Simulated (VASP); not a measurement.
# Sn (I4_1/amd) in VASP: settings compared, part 3 of 4

VASP 6.6.1.

### 5 Electric field gradients, PBEsol

The input, INCAR:

```
SYSTEM = Sn
ALGO     = Normal         ! electronic algorithm
EDIFF    = 1E-7           ! SCF threshold, eV
ENCUT    = 300            ! plane-wave cutoff, eV
GGA      = PS             ! functional
ISIF     = 2              ! what is computed and relaxed
ISMEAR   = -1             ! smearing method
LASPH    = .True.         ! aspherical terms in the spheres
LCHARG   = .False.        ! write CHGCAR
LEFG     = .True.       
LREAL    = .False.        ! projectors in reciprocal space
LWAVE    = .False.        ! write WAVECAR
NELM     = 100            ! most SCF steps
PREC     = Accurate       ! precision mode
SIGMA    = 0.05           ! smearing width, eV
```

The input, KPOINTS:

```
k-points
0
Gamma
  12 12 12
  0 0 0
```

The input, POSCAR:

```
Sn
1.0
   -2.9196440750      2.9196440750      1.5938000000
    2.9196440750     -2.9196440750      1.5938000000
    2.9196440750      2.9196440750     -1.5938000000
Sn
2
Direct
    0.0000000000      0.0000000000      0.0000000000
    0.7500000000      0.2500000000      0.5000000000
```

Potentials or basis: VASP PAW PBE potentials, release 64 (Sn_d).

Run with:

```bash
$ cat potpaw_PBE.64/Sn_d/POTCAR > POTCAR
$ mpirun -np 1 vasp_std > vasp.out
```

OUTCAR:

```text
SYSTEM = Sn
   EDIFF = 1E-7
   ENCUT = 300
   GGA = PS
   ISIF = 2
   ISMEAR = -1
   LASPH = .True.
   LREAL = .False.
   NELM = 100
   PREC = Accurate

 ion  position               nearest neighbor table
   1  0.000  0.000  0.000-   2 3.03   2 3.03   2 3.03   2 3.03
   2  0.750  0.250  0.500-   1 3.03   1 3.03   1 3.03   1 3.03

  LATTYP: Found a body centered tetragonal cell.
 ALAT       =     5.8392881500
 C/A-ratio  =     0.5458884573

  Lattice vectors:

 A1 = (  -2.9196440750,   2.9196440750,   1.5938000000)
 A2 = (   2.9196440750,  -2.9196440750,   1.5938000000)
 A3 = (   2.9196440750,   2.9196440750,  -1.5938000000)

Analysis of symmetry for initial positions (statically):
=====================================================================
 Subroutine PRICEL returns:
 Original cell was already a primitive cell.

 Routine SETGRP: Setting up the symmetry group for a
 body centered tetragonal supercell.

 Subroutine GETGRP returns: Found 16 space group operations
 (whereof  8 operations were pure point group operations)
 out of a pool of 16 trial point group operations.

The static configuration has the point symmetry D_2d.
 The point group associated with its full space group is D_4h.

Analysis of symmetry for dynamics (positions and initial velocities):
=====================================================================
 Subroutine PRICEL returns:
 Original cell was already a primitive cell.

 Routine SETGRP: Setting up the symmetry group for a
 body centered tetragonal supercell.

 Subroutine GETGRP returns: Found 16 space group operations
 (whereof  8 operations were pure point group operations)
 out of a pool of 16 trial point group operations.

The dynamic configuration has the point symmetry D_2d.
 The point group associated with its full space group is D_4h.

 Subroutine INISYM returns: Found 16 space group operations
 (whereof  8 operations are pure point group operations),
 and found     1 'primitive' translations

----------------------------------------------------------------------------------------

                                     Primitive cell

  volume of cell :      54.3443

  direct lattice vectors                    reciprocal lattice vectors
    -2.919644075  2.919644075  1.593800000     0.000000000  0.171253751  0.313715648
     2.919644075 -2.919644075  1.593800000     0.171253751  0.000000000  0.313715648
     2.919644075  2.919644075 -1.593800000     0.171253751  0.171253751  0.000000000

  length of vectors
     4.425928320  4.425928320  4.425928320     0.357414822  0.357414822  0.242189378

  position of ions in fractional coordinates (direct lattice)
     0.000000000  0.000000000  0.000000000
     0.750000000  0.250000000  0.500000000

  ion indices of the primitive-cell ions
   primitive index   ion index
                 1           1
                 2           2

----------------------------------------------------------------------------------------

 KPOINTS: k-points

Automatic generation of k-mesh.
 Grid dimensions read from file:
[... 74 lines left out ...]
   TEBEG  =    0.0;   TEEND  =   0.0 temperature during run
   PSTRESS=    0.0 pullay stress
   NELECT =      28.0000    total number of electrons
   NUPDOWN=      -1.0000    fix difference up-down
   EMIN   =  10.00;   EMAX   =-10.00  energy-range for DOS
   EFERMI =   0.00;   METHOD = LEGACY
   ISMEAR =    -1;   SIGMA  =   0.05  broadening in eV -4-tet -1-fermi 0-gaus
   EFERMI_NEDOS =   21; number of points for ismear=-14 and -15
   IALGO  =     38    algorithm
   IMIX   =      4    mixing-type and parameters
     AMIX     =   0.40;   BMIX     =  1.00
     AMIX_MAG =   1.60;   BMIX_MAG =  1.00
  volume/ion in A,a.u.               =      27.17       183.37
  Fermi-wavevector in a.u.,A,eV,Ry     =   1.312430  2.480134 23.435677  1.722474
  Thomas-Fermi vector in A             =   2.442823
   LORBIT       =      0    0 simple, 1 ext, 2 COOP (PROOUT), +10 PAW based schemes
   GGA     = PS    functional components
   LHFCALC =     F    Hartree Fock is set to
   AEXX    =    0.0000 exact exchange contribution
   IVDW    =     0    specifies the selected vdW correction
   LEPSILON=     F    determine dielectric tensor
   LRPA    =     F    only Hartree local field effects (RPA)
 non-spin polarized calculation
  energy-cutoff  :      300.00
  volume of cell :       54.34
 maximum number of plane-waves:       660
 NGX is ok and might be reduce to    28
   NGX = 13   NGY = 13   NGZ = 13

 number of electron      27.9999959 magnetization

 Free energy of the ion-electron system (eV)
  ---------------------------------------------------
  ext. energy  EPLUGINS =         0.00000000
  ---------------------------------------------------
  free energy    TOTEN  =        -8.52299435 eV

  energy without entropy =       -8.51523751  energy(sigma->0) =       -8.51911593

 E-fermi :   7.7886     XC(G=0): -10.4463

 val. band max:        7.7845445024   @ k =  -0.4167   0.1667   0.0000
 cond. band min:       7.7910016767   @ k =   0.4167   0.4167   0.0000
 fundamental gap:      0.0064571743
 Fermi energy:         7.7886404259

 k-point     1 :       0.0000    0.0000    0.0000
  band No.  band energies     occupation
      1     -13.7261      2.00000
      2     -13.6374      2.00000
      3     -13.5985      2.00000
      4     -13.5827      2.00000
      5     -13.4337      2.00000
      6     -13.4337      2.00000
[... 481 lines left out ...]
      5     -13.4841      2.00000
      6     -13.4558      2.00000
[... 10 lines left out ...]
     17      10.7981      0.00000
     18      13.1374      0.00000

 [... further k-points ...]

------------------------ aborting loop because EDIFF is reached ----------------------------------------

  FORCE on cell =-STRESS in cart. coord.  units (eV):
  Direction    XX          YY          ZZ          XY          YZ          ZX
  --------------------------------------------------------------------------------------
  -------------------------------------------------------------------------------------
  Total       -0.3352040     -0.3352040     -0.4581075      0.0000000      0.0000000      0.0000000
  in kB       -9.8824842     -9.8824842    -13.5059248      0.0000000      0.0000000      0.0000000
  external PRESSURE =     -11.0902977 kB  Pullay stress =       0.0000000 kB

 VOLUME and BASIS-vectors are now :
 -----------------------------------------------------------------------------
  energy-cutoff  :      300.00
  volume of cell :       54.34
      direct lattice vectors                 reciprocal lattice vectors
    -2.919644075  2.919644075  1.593800000     0.000000000  0.171253751  0.313715648
     2.919644075 -2.919644075  1.593800000     0.171253751  0.000000000  0.313715648
     2.919644075  2.919644075 -1.593800000     0.171253751  0.171253751  0.000000000

 POSITION                                       TOTAL-FORCE (eV/Angst)
 -----------------------------------------------------------------------------------
      0.00000      0.00000      0.00000        -0.000000      0.000000     -0.000000
      0.00000      2.91964      0.79690         0.000000     -0.000000      0.000000
 -----------------------------------------------------------------------------------
    total drift:                               -0.000000      0.000000      0.000000

  FREE ENERGIE OF THE ION-ELECTRON SYSTEM (eV)
  ---------------------------------------------------
  free  energy   TOTEN  =        -8.5229943482 eV

  energy  without entropy=       -8.5152375112  energy(sigma->0) =       -8.51911593

 Electric field gradients (V/A^2)
---------------------------------------------------------------------
 ion       V_xx      V_yy      V_zz      V_xy      V_xz      V_yz
---------------------------------------------------------------------
   1     -19.918   -19.918    39.836     0.004     0.003     0.003
   2     -19.918   -19.918    39.836     0.004     0.003     0.003
---------------------------------------------------------------------

 Electric field gradients after diagonalization (V/A^2)
 (convention: |V_zz| > |V_xx| > |V_yy|)
----------------------------------------------------------------------
 ion       V_xx      V_yy      V_zz     asymmetry (V_yy - V_xx)/ V_zz
----------------------------------------------------------------------
   1     -19.922   -19.914    39.836       0.000
   2     -19.922   -19.914    39.836       0.000
----------------------------------------------------------------------

           NMR quadrupolar parameters

 Cq : quadrupolar parameter    Cq=e*Q*V_zz/h
 eta: asymmetry parameters     (V_yy - V_xx)/ V_zz
 Q  : nuclear electric quadrupole moment in mb (millibarn)
----------------------------------------------------------------------
 ion       Cq(MHz)       eta       Q (mb)
----------------------------------------------------------------------
   1       0.096       0.000       1.000
   2       0.096       0.000       1.000
----------------------------------------------------------------------
```

Run time: 39 s. Hardware: 1 thread of Intel Xeon Platinum 8488C (Sapphire Rapids), shared host; peak memory 0.19 GiB.

What came out:

| Quantity | Value |
| --- | --- |
| Free energy | -8.5230 eV |
| Pressure | -1.1 GPa |
| Band gap on the k mesh | none (metal or under the smearing width) |

Electric field gradients, principal values (V/Å²):
```
atom      Vxx      Vyy     Vzz
1 Sn  -19.914  -19.922  39.836
2 Sn  -19.914  -19.922  39.836
```

Caveat: the PAW data sets were made with another functional, which shifts forces and pressure a little.

### 6 Electric field gradients, LDA

Edit INCAR of step 5 so:

```diff
@@ -3,4 +3,3 @@
 EDIFF    = 1E-7           ! SCF threshold, eV
-ENCUT    = 300            ! plane-wave cutoff, eV
-GGA      = PS             ! functional
+ENCUT    = 520            ! plane-wave cutoff, eV
 ISIF     = 2              ! what is computed and relaxed
```

KPOINTS is that of step 5.

POSCAR is that of step 5.

Potentials or basis: VASP PAW LDA potentials, release 64 (Sn_d).

Run with:

```bash
$ cat potpaw_LDA.64/Sn_d/POTCAR > POTCAR
$ mpirun -np 1 vasp_std > vasp.out
```

OUTCAR:

```text
SYSTEM = Sn
   EDIFF = 1E-7
   ENCUT = 520
   ISIF = 2
   ISMEAR = -1
   LASPH = .True.
   LREAL = .False.
   NELM = 100
   PREC = Accurate

 ion  position               nearest neighbor table
   1  0.000  0.000  0.000-   2 3.03   2 3.03   2 3.03   2 3.03
   2  0.750  0.250  0.500-   1 3.03   1 3.03   1 3.03   1 3.03

  LATTYP: Found a body centered tetragonal cell.
 ALAT       =     5.8392881500
 C/A-ratio  =     0.5458884573

  Lattice vectors:

 A1 = (  -2.9196440750,   2.9196440750,   1.5938000000)
 A2 = (   2.9196440750,  -2.9196440750,   1.5938000000)
 A3 = (   2.9196440750,   2.9196440750,  -1.5938000000)

Analysis of symmetry for initial positions (statically):
=====================================================================
 Subroutine PRICEL returns:
 Original cell was already a primitive cell.

 Routine SETGRP: Setting up the symmetry group for a
 body centered tetragonal supercell.

 Subroutine GETGRP returns: Found 16 space group operations
 (whereof  8 operations were pure point group operations)
 out of a pool of 16 trial point group operations.

The static configuration has the point symmetry D_2d.
 The point group associated with its full space group is D_4h.

Analysis of symmetry for dynamics (positions and initial velocities):
=====================================================================
 Subroutine PRICEL returns:
 Original cell was already a primitive cell.

 Routine SETGRP: Setting up the symmetry group for a
 body centered tetragonal supercell.

 Subroutine GETGRP returns: Found 16 space group operations
[... 162 lines left out ...]
      1     -13.8697      2.00000
      2     -13.7805      2.00000
      3     -13.7405      2.00000
      4     -13.7252      2.00000
      5     -13.5762      2.00000
      6     -13.5762      2.00000
[... 481 lines left out ...]
      5     -13.6265      2.00000
      6     -13.5983      2.00000
[... 10 lines left out ...]
     17      10.6792      0.00000
     18      13.0123      0.00000

 [... further k-points ...]

------------------------ aborting loop because EDIFF is reached ----------------------------------------

  FORCE on cell =-STRESS in cart. coord.  units (eV):
  Direction    XX          YY          ZZ          XY          YZ          ZX
  --------------------------------------------------------------------------------------
  -------------------------------------------------------------------------------------
  Total       -0.6785854     -0.6785854     -0.7713611      0.0000000      0.0000000      0.0000000
  in kB      -20.0060535    -20.0060535    -22.7412673      0.0000000      0.0000000      0.0000000
  external PRESSURE =     -20.9177914 kB  Pullay stress =       0.0000000 kB

 VOLUME and BASIS-vectors are now :
 -----------------------------------------------------------------------------
  energy-cutoff  :      520.00
  volume of cell :       54.34
      direct lattice vectors                 reciprocal lattice vectors
    -2.919644075  2.919644075  1.593800000     0.000000000  0.171253751  0.313715648
     2.919644075 -2.919644075  1.593800000     0.171253751  0.000000000  0.313715648
     2.919644075  2.919644075 -1.593800000     0.171253751  0.171253751  0.000000000

 POSITION                                       TOTAL-FORCE (eV/Angst)
 -----------------------------------------------------------------------------------
      0.00000      0.00000      0.00000         0.000000     -0.000000      0.000000
      0.00000      2.91964      0.79690        -0.000000      0.000000     -0.000000
 -----------------------------------------------------------------------------------
    total drift:                               -0.000000      0.000000     -0.000000

  FREE ENERGIE OF THE ION-ELECTRON SYSTEM (eV)
  ---------------------------------------------------
  free  energy   TOTEN  =        -8.9719201514 eV

  energy  without entropy=       -8.9641129682  energy(sigma->0) =       -8.96801656

 Electric field gradients (V/A^2)
---------------------------------------------------------------------
 ion       V_xx      V_yy      V_zz      V_xy      V_xz      V_yz
---------------------------------------------------------------------
   1     -20.476   -20.476    40.952     0.001     0.001     0.001
   2     -20.476   -20.476    40.952     0.001     0.001     0.001
---------------------------------------------------------------------

 Electric field gradients after diagonalization (V/A^2)
 (convention: |V_zz| > |V_xx| > |V_yy|)
----------------------------------------------------------------------
 ion       V_xx      V_yy      V_zz     asymmetry (V_yy - V_xx)/ V_zz
----------------------------------------------------------------------
   1     -20.477   -20.475    40.952       0.000
   2     -20.477   -20.475    40.952       0.000
----------------------------------------------------------------------

           NMR quadrupolar parameters

 Cq : quadrupolar parameter    Cq=e*Q*V_zz/h
 eta: asymmetry parameters     (V_yy - V_xx)/ V_zz
 Q  : nuclear electric quadrupole moment in mb (millibarn)
----------------------------------------------------------------------
 ion       Cq(MHz)       eta       Q (mb)
----------------------------------------------------------------------
   1       0.099       0.000       1.000
   2       0.099       0.000       1.000
----------------------------------------------------------------------
```

OSZICAR:

```text
N       E                     dE             d eps       ncg     rms          rms(c)
DAV:   1     0.202553156582E+03    0.20255E+03   -0.15093E+04  5884   0.242E+03
DAV:   2     0.933356070464E+01   -0.19322E+03   -0.19108E+03  5872   0.449E+02
DAV:   3    -0.844899130392E+01   -0.17783E+02   -0.17570E+02  6780   0.141E+02
DAV:   4    -0.899135294145E+01   -0.54236E+00   -0.54121E+00  6770   0.269E+01
DAV:   5    -0.901164634348E+01   -0.20293E-01   -0.20292E-01  7904   0.477E+00    0.244E+00
DAV:   6    -0.898311458679E+01    0.28532E-01   -0.38153E-02  7582   0.300E+00    0.133E+00
DAV:   7    -0.897242077063E+01    0.10694E-01   -0.20905E-02  7652   0.212E+00    0.155E-01
DAV:   8    -0.897191609168E+01    0.50468E-03   -0.19034E-03  6884   0.701E-01    0.289E-02
DAV:   9    -0.897191993344E+01   -0.38418E-05   -0.47150E-05  7598   0.723E-02    0.108E-02
DAV:  10    -0.897192014903E+01   -0.21559E-06   -0.42216E-06  7396   0.255E-02    0.175E-03
DAV:  11    -0.897192015139E+01   -0.23606E-08   -0.28152E-07  5054   0.721E-03
   1 F= -.89719202E+01 E0= -.89680166E+01  d E =-.780718E-02
```

stdout:

```text
POSCAR found type information on POSCAR Sn
 POSCAR found :  1 types and       2 ions
 scaLAPACK will be used
 LDA part: xc-table for (Slater(with rela. corr.)+CA(PZ))
 , standard interpolation
 POSCAR, INCAR and KPOINTS ok, starting setup
 FFT: planning ... GRIDC
 FFT: planning ... GRID_SOFT
 FFT: planning ... GRID
 WAVECAR not read
 entering main loop
ion   1

ion   2
```

It took 64 s on 1 thread of Intel Xeon Platinum 8488C (Sapphire Rapids), shared host; peak memory 0.26 GiB.

Results:

- Free energy: -8.9719 eV
- Pressure: -2.1 GPa
- Band gap on the k mesh: none (metal or under the smearing width)

Stress tensor (GPa, compression positive):
```
-2.00  0.00  0.00
 0.00 -2.00  0.00
 0.00  0.00 -2.27
```

Electric field gradients, principal values (V/Å²):
| atom | Vxx | Vyy | Vzz |
| --- | --- | --- | --- |
| 1 Sn | -20.475 | -20.477 | 40.952 |
| 2 Sn | -20.475 | -20.477 | 40.952 |

[end of part 3 of 4]

The «fundamental gap» in VASP's log is the distance between the sampled levels on either side of the Fermi energy, which even a metal has on a finite mesh.
